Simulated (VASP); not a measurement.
# Li3Ga2: melt and quench, part 8 of 9

Wanted: a disordered model of Li3Ga2 and its electronic states. The start is a cell from a database of measured crystal structures.

VASP 6.6.1; PBEsol; plane waves and PAW (Ga, Li).

So far. Step 2 (Relax the host): The run ended after 6 ionic steps, 0.021 eV below its first step, once forces and stress met EDIFFG = -0.02.

## 7. Going on with the relaxation

The relaxation goes on from its last finished geometry.

File INCAR:

```
SYSTEM = Li3Ga2
PREC = Normal
ENCUT = 300
EDIFF = 1E-05
NELM = 120
ISMEAR = 0
SIGMA = 0.05
LREAL = Auto
ALGO = Fast
GGA = PS
LORBIT = 11
LWAVE = .FALSE.
LCHARG = .FALSE.
NCORE = 4
IBRION = 2
NSW = 60
ISIF = 2
EDIFFG = -0.03
POTIM = 0.25
MAXMIX = 40
ISYM = 0
```

File POSCAR:

```
Li3Ga2
1.0
    4.4220494800      2.5530714600      9.4556652800
   -4.4220494800      2.5530714600      9.4556652800
    0.0000000000     -5.1061429200      9.4556652800
Ga Li
16 24
Direct
    0.9958277713      0.2464816080      0.1622927065
    0.9729860604      0.2663992978      0.6711571286
    0.9741323631      0.7692755219      0.1529784704
    0.2826978970      0.5634894544      0.4675049753
    0.7719887985      0.0491942869      0.9580125819
    0.5941004757      0.8491147185      0.7600907160
    0.7834748625      0.5423851718      0.9854094617
    0.4877553210      0.7636398032      0.6410762388
    0.5855549156      0.3132613913      0.2812184190
    0.2862104056      0.5673720171      0.9436303186
    0.5487686309      0.8836078042      0.2832148524
    0.4132343077      0.6673265837      0.1180355219
    0.7719420320      0.5698553168      0.4302148305
    0.0809036362      0.3550041213      0.7603314167
    0.7920243914      0.0625562809      0.4675833205
    0.6917887007      0.0080268842      0.8057464823
    0.2846388100      0.0576701062      0.9582336359
    0.6706798816      0.4621721011      0.3405011728
    0.9592856489      0.7476828818      0.6711446897
    0.2093429403      0.4825267866      0.3185922030
    0.3966726200      0.1755355281      0.0393128716
    0.2704116201      0.0793257426      0.4617752451
    0.2341597905      0.8863128693      0.8981342593
    0.6070933794      0.3770688440      0.7598863930
    0.0680071004      0.8538260464      0.2709756638
    0.4731440254      0.2545129504      0.6463832532
    0.3946089536      0.6489391470      0.5608178323
    0.0834829853      0.8763962410      0.7654343861
    0.1754269971      0.4600735651      0.8499436980
    0.6370876273      0.4977505557      0.8890802641
    0.6846277476      0.9584953647      0.3714826934
    0.5283017463      0.8129143594      0.1124396011
    0.0793459817      0.3919708225      0.2313189917
    0.3652178436      0.1444968912      0.5804354754
    0.1874233542      0.9408311562      0.3576986924
    0.8885258994      0.1968173150      0.5388631044
    0.8855385035      0.1562894758      0.0313815976
    0.4961392577      0.2490683770      0.1537032876
    0.8674199796      0.6911022214      0.0504295886
    0.8759214070      0.6337047292      0.5664440084
```

File KPOINTS:

```
Automatic mesh
0
Gamma
2 2 2
0 0 0
```

Potentials, in the order of the species: Ga and Li (PBE family, release 64).

Run with:

```console
mpirun -np 4 vasp_std
```

Log:

```text
[... set-up lines as in an earlier step ...]
 entering main loop
       N       E                     dE             d eps       ncg     rms          rms(c)
DAV:   1     0.688347896922E+02    0.68835E+02   -0.16427E+04   912   0.621E+02
DAV:   2    -0.977208969355E+02   -0.16656E+03   -0.15759E+03  1072   0.101E+02
DAV:   3    -0.110480792691E+03   -0.12760E+02   -0.12382E+02  1160   0.274E+01
DAV:   4    -0.110776983055E+03   -0.29619E+00   -0.29416E+00  1120   0.466E+00
DAV:   5    -0.110783361797E+03   -0.63787E-02   -0.63723E-02  1120   0.679E-01    0.101E+01
RMM:   6    -0.109829525814E+03    0.95384E+00   -0.65586E-01   912   0.166E+00    0.574E+00
RMM:   7    -0.109445891904E+03    0.38363E+00   -0.60761E-01   912   0.188E+00    0.826E-01
RMM:   8    -0.109426338532E+03    0.19553E-01   -0.47530E-02   912   0.629E-01    0.352E-01
RMM:   9    -0.109424509334E+03    0.18292E-02   -0.91249E-03   921   0.262E-01    0.162E-01
RMM:  10    -0.109424578804E+03   -0.69470E-04   -0.16153E-03   937   0.111E-01    0.298E-02
RMM:  11    -0.109424593345E+03   -0.14541E-04   -0.41049E-04   953   0.581E-02    0.150E-02
RMM:  12    -0.109424597329E+03   -0.39836E-05   -0.86730E-05   897   0.258E-02
   1 F= -.10942460E+03 E0= -.10941678E+03  d E =-.109425E+03
 curvature:   0.00 expect dE= 0.000E+00 dE for cont linesearch  0.000E+00
 trial: gam= 0.00000 g(F)=  0.629E-02 g(S)=  0.000E+00 ort = 0.000E+00 (trialstep = 0.100E+01)
 search vector abs. value=  0.629E-02
 bond charge predicted
       N       E                     dE             d eps       ncg     rms          rms(c)
DAV:   1    -0.109430689275E+03   -0.60959E-02   -0.95688E-03  1120   0.274E-01    0.370E-02
RMM:   2    -0.109430707702E+03   -0.18427E-04   -0.58308E-04   912   0.647E-02    0.109E-02
RMM:   3    -0.109430711642E+03   -0.39395E-05   -0.83718E-05   910   0.282E-02
   2 F= -.10943071E+03 E0= -.10942290E+03  d E =-.611431E-02
[... from here on, the cycles between the ionic steps are left out ...]
   3 F= -.10944693E+03 E0= -.10943913E+03  d E =-.223363E-01
   4 F= -.10946996E+03 E0= -.10946222E+03  d E =-.453636E-01
   5 F= -.10947910E+03 E0= -.10947165E+03  d E =-.545048E-01
   6 F= -.10948147E+03 E0= -.10947391E+03  d E =-.568775E-01
   7 F= -.10949477E+03 E0= -.10948741E+03  d E =-.132949E-01
   8 F= -.10952220E+03 E0= -.10951534E+03  d E =-.407292E-01
   9 F= -.10951715E+03 E0= -.10951073E+03  d E =-.356756E-01
  10 F= -.10953009E+03 E0= -.10952349E+03  d E =-.486106E-01
  11 F= -.10955115E+03 E0= -.10954446E+03  d E =-.210676E-01
  12 F= -.10957888E+03 E0= -.10957180E+03  d E =-.487972E-01
  13 F= -.10960035E+03 E0= -.10959321E+03  d E =-.214659E-01
  14 F= -.10963048E+03 E0= -.10962348E+03  d E =-.515933E-01
  15 F= -.10963216E+03 E0= -.10962527E+03  d E =-.532803E-01
  16 F= -.10965909E+03 E0= -.10965219E+03  d E =-.269234E-01
  17 F= -.10967106E+03 E0= -.10966412E+03  d E =-.388951E-01
  18 F= -.10969263E+03 E0= -.10968529E+03  d E =-.215753E-01
  19 F= -.10970332E+03 E0= -.10969538E+03  d E =-.322581E-01
  20 F= -.10972147E+03 E0= -.10971339E+03  d E =-.181510E-01
  21 F= -.10972624E+03 E0= -.10971806E+03  d E =-.229240E-01
  22 F= -.10973921E+03 E0= -.10973079E+03  d E =-.129662E-01
  23 F= -.10974060E+03 E0= -.10973215E+03  d E =-.143589E-01
  24 F= -.10974954E+03 E0= -.10974134E+03  d E =-.893636E-02
  25 F= -.10975069E+03 E0= -.10974264E+03  d E =-.100862E-01
  26 F= -.10975911E+03 E0= -.10975147E+03  d E =-.842376E-02
  27 F= -.10976081E+03 E0= -.10975341E+03  d E =-.101230E-01
  28 F= -.10976829E+03 E0= -.10976171E+03  d E =-.747957E-02
  29 F= -.10976989E+03 E0= -.10976376E+03  d E =-.908145E-02
  30 F= -.10977754E+03 E0= -.10977215E+03  d E =-.764852E-02
  31 F= -.10977884E+03 E0= -.10977377E+03  d E =-.895077E-02
  32 F= -.10978610E+03 E0= -.10978132E+03  d E =-.726005E-02
  33 F= -.10978750E+03 E0= -.10978273E+03  d E =-.866024E-02
  34 F= -.10979475E+03 E0= -.10978956E+03  d E =-.725023E-02
  35 F= -.10979572E+03 E0= -.10979027E+03  d E =-.821892E-02
  36 F= -.10980203E+03 E0= -.10979586E+03  d E =-.630943E-02
  37 F= -.10980333E+03 E0= -.10979680E+03  d E =-.760915E-02
  38 F= -.10981100E+03 E0= -.10980362E+03  d E =-.766903E-02
  39 F= -.10981403E+03 E0= -.10980630E+03  d E =-.107005E-01
  40 F= -.10981313E+03 E0= -.10980500E+03  d E =-.980556E-02
  41 F= -.10981487E+03 E0= -.10980698E+03  d E =-.115438E-01
  42 F= -.10981910E+03 E0= -.10981105E+03  d E =-.422622E-02
  43 F= -.10982883E+03 E0= -.10982030E+03  d E =-.139544E-01
  44 F= -.10981460E+03 E0= -.10980390E+03  d E =0.271496E-03
  45 F= -.10983044E+03 E0= -.10982157E+03  d E =-.155667E-01
  46 F= -.10984051E+03 E0= -.10983139E+03  d E =-.100753E-01
  47 F= -.10985528E+03 E0= -.10984583E+03  d E =-.248446E-01
  48 F= -.10986908E+03 E0= -.10985930E+03  d E =-.137932E-01
  49 F= -.10987503E+03 E0= -.10986509E+03  d E =-.197426E-01
  50 F= -.10988463E+03 E0= -.10987498E+03  d E =-.960740E-02
  51 F= -.10988656E+03 E0= -.10987709E+03  d E =-.115366E-01
  52 F= -.10989154E+03 E0= -.10988225E+03  d E =-.498032E-02
  53 F= -.10989215E+03 E0= -.10988290E+03  d E =-.558287E-02
 curvature: -13.93 expect dE=-0.532E-02 dE for cont linesearch -0.106E-04
 trial: gam= 0.51075 g(F)=  0.382E-03 g(S)=  0.000E+00 ort = 0.312E-04 (trialstep = 0.113E+02)
 search vector abs. value=  0.748E-03
 bond charge predicted
       N       E                     dE             d eps       ncg     rms          rms(c)
DAV:   1    -0.109894844398E+03   -0.27046E-02   -0.13795E-01   914   0.104E+00    0.133E-01
RMM:   2    -0.109896047584E+03   -0.12032E-02   -0.87087E-03   912   0.251E-01    0.204E-01
RMM:   3    -0.109895309070E+03    0.73851E-03   -0.27430E-03   912   0.138E-01    0.668E-02
RMM:   4    -0.109895286802E+03    0.22268E-04   -0.31422E-04   915   0.511E-02    0.420E-02
RMM:   5    -0.109895281067E+03    0.57347E-05   -0.13025E-04   918   0.314E-02    0.222E-02
RMM:   6    -0.109895278078E+03    0.29888E-05   -0.32974E-05   728   0.147E-02
  54 F= -.10989528E+03 E0= -.10988646E+03  d E =-.313217E-02
 trial-energy change:   -0.003132  1 .order   -0.003076   -0.004507   -0.001644
 step:  16.8703(harm= 17.8459)  dis= 0.01636  next Energy=  -109.895686 (dE=-0.354E-02)
 reached required accuracy - stopping structural energy minimisation
```

The job ended after 8 min (4 MPI ranks of AMD EPYC 9R45, shared host; peak memory 0.74 GiB).

From OUTCAR (step 7):

```text
   NELECT =      72.0000    total number of electrons

 E-fermi :   1.9557

 k-point     1 :       0.0000    0.0000    0.0000
  band No.  band energies     occupation
    ...
     31       1.1990      2.00000
     32       1.4340      2.00000
     33       1.4828      2.00000
     34       1.6895      2.00000
     35       1.9598      0.90824
     36       2.1430      0.00000
     37       2.2121      0.00000
     38       2.4887      0.00000
     39       2.5656      0.00000
     40       2.8496      0.00000
    ...

  Total       -0.8827902     -2.8399158     -6.5711109     -0.2017221     -4.9874181      2.8759472
  in kB       -2.2081988     -7.1037249    -16.4368833     -0.5045847    -12.4754567      7.1938533
  external PRESSURE =      -8.5829357 kB  Pullay stress =       0.0000000 kB

 POSITION                                       TOTAL-FORCE (eV/Angst)
 -----------------------------------------------------------------------------------
     -1.02590     -0.30874      4.02111         0.001520      0.000186     -0.011747
      3.09225     -0.08744     17.92410        -0.008183     -0.000894     -0.001019
      1.01508      3.69742     18.06683        -0.016380     -0.009376     -0.002583
     -1.17806     -0.28727     12.53448         0.004555      0.012858      0.002829
      3.16263     -2.77145     17.19906         0.003324      0.001668     -0.010645
     -1.08411     -0.18974     21.00947         0.002397     -0.002257      0.000698
      1.24884     -1.56337     21.98242        -0.003657     -0.003451      0.002126
     -1.23221     -0.20839     18.18278        -0.005702     -0.002035     -0.012170
      0.80687      1.14698     11.34194         0.003629      0.007409     -0.004338
     -1.33550     -2.66250     16.95304         0.009766     -0.002975      0.001511
     -1.33481      2.44407     15.76196         0.004642     -0.017591     -0.003436
     -1.36056      2.46358     10.25585        -0.006513      0.007413      0.014959
      0.75077      1.17806     16.92608        -0.000385      0.004092      0.001900
     -1.20949     -2.66636     11.23659        -0.000038      0.000894      0.010079
      3.11060     -0.04736     12.18149        -0.001036     -0.008142      0.010570
     -1.20667     -0.31962     23.81626         0.010986     -0.006435     -0.010055
      0.99235     -3.98151     12.26563         0.005055     -0.003255     -0.007352
      0.94601      1.13757     14.05882        -0.004406     -0.007566      0.001108
      0.87641      1.01826     22.50004         0.010837     -0.002318     -0.004081
     -1.23713     -0.19518      9.72879        -0.002712      0.001212     -0.025156
      0.85313      1.14833      5.82805         0.009303      0.000293      0.000312
      1.10727     -1.49123      7.63328        -0.011325      0.006803      0.003127
     -3.58229     -1.38819     18.82331         0.002319      0.006450     -0.003191
      1.02116     -1.41158     16.44432        -0.008300      0.006360      0.000606
[...]
-----------------------------------------------------------------------------------
    total drift:                               -0.000431     -0.000168     -0.001805

  FREE ENERGIE OF THE ION-ELECTRON SYSTEM (eV)
  ---------------------------------------------------
  free  energy   TOTEN  =      -109.8952780781 eV

  energy  without entropy=     -109.8776346331  energy(sigma->0) =     -109.88645636

[... 6 parts as in an earlier step ...]

[... 9 further parts left out ...]
```

Step by step (22 of 54):

```csv
step,energy less that of the first step (eV),largest force (eV/Å)
1,0.0000,0.1597
4,-0.0454,0.1182
6,-0.0569,0.1658
9,-0.0926,0.2901
11,-0.1266,0.1477
14,-0.2059,0.1162
16,-0.2345,0.1018
19,-0.2787,0.0915
21,-0.3016,0.0995
24,-0.3249,0.0435
26,-0.3345,0.0490
29,-0.3453,0.0557
31,-0.3542,0.0428
34,-0.3702,0.0365
36,-0.3774,0.0505
39,-0.3894,0.0647
41,-0.3903,0.0872
44,-0.3900,0.1530
46,-0.4159,0.0743
49,-0.4504,0.0868
51,-0.4620,0.0616
54,-0.4707,0.0253
```

The atoms that moved most (Å):

```
atom      dx      dy      dz  length
Ga12  -0.237   0.308  -1.078   1.145
Li32   0.148  -0.401  -0.771   0.881
Li23  -0.698   0.337  -0.264   0.819
Ga16   0.192  -0.545   0.124   0.591
Ga11   0.146   0.233  -0.460   0.536
 Ga9  -0.397   0.288   0.184   0.524
Li37  -0.037  -0.188   0.461   0.500
Li30   0.394   0.232   0.133   0.476
```

The relaxed structure:

```xyz
40
Lattice="4.4220 2.5531 9.4557 -4.4220 2.5531 9.4557 0.0000 -5.1061 9.4557" Properties=species:S:1:pos:R:3 pbc="T T T"
Ga    3.3962    2.2443   13.4768
Ga    3.0922   -0.0874   17.9241
Ga    1.0151    3.6974   18.0668
Ga   -1.1781   -0.2873   12.5345
Ga    3.1626   -2.7715   17.1991
Ga   -1.0841   -0.1897   21.0095
Ga    1.2488   -1.5634   21.9824
Ga   -1.2322   -0.2084   18.1828
Ga    0.8069    1.1470   11.3419
Ga   -1.3355   -2.6625   16.9530
Ga   -1.3348    2.4441   15.7620
Ga   -1.3606    2.4636   10.2558
Ga    0.7508    1.1781   16.9261
Ga   -1.2095   -2.6664   11.2366
Ga    3.1106   -0.0474   12.1815
Ga    3.2154   -2.8727   14.3606
Li    0.9923   -3.9815   12.2656
Li    0.9460    1.1376   14.0588
Li    0.8764    1.0183   22.5000
Li   -1.2371   -0.1952    9.7288
Li    0.8531    1.1483    5.8281
Li    1.1073   -1.4912    7.6333
Li   -3.5823   -1.3882   18.8233
Li    1.0212   -1.4116   16.4443
Li   -3.3479    1.0465   11.3694
Li    1.1675   -1.5182   13.2195
Li   -1.1435   -0.2390   15.3486
Li   -3.5925   -1.5469   16.0944
Li   -1.2719   -2.7333   14.0589
Li    1.0103   -1.4109   19.2704
Li   -1.2331    2.4554   18.6636
Li   -1.1102    2.4494   12.9744
Li   -1.3250   -0.2686    6.8386
Li    1.1380   -1.4250   10.5359
Li   -3.2193    1.0598   14.1481
Li    3.1154   -0.2423   15.0537
Li    3.1880    2.3112   10.6091
Li    0.8538    1.2641    8.6467
Li    1.0150    3.6165   15.2873
Li    0.8664    1.1461   19.7155
```

This step gave:

- electronic cycles: 338
- free energy (TOTEN): -109.8953 eV
- energy at zero smearing: -109.8865 eV
- Fermi energy: 1.956 eV

The run ended after 54 ionic steps, 0.471 eV below its first step, once the forces on the free atoms met EDIFFG = -0.03.

(Part 8 of 9 ends here.)

[Lines on the potential files, build, host, timing and source positions are cut from VASP's logs without a mark.]

[Logs are printed without paths, hosts, clocks, repeated set-up lines and the standing remarks that a program may print on its own settings, such as how far it seeks lower states.]

[Hosts, paths, dates, database ids (printed as entryN), source tags and the programs' standing remarks are cut or masked in the printed files.]

[Runs that stopped without an error message from VASP are left out.]
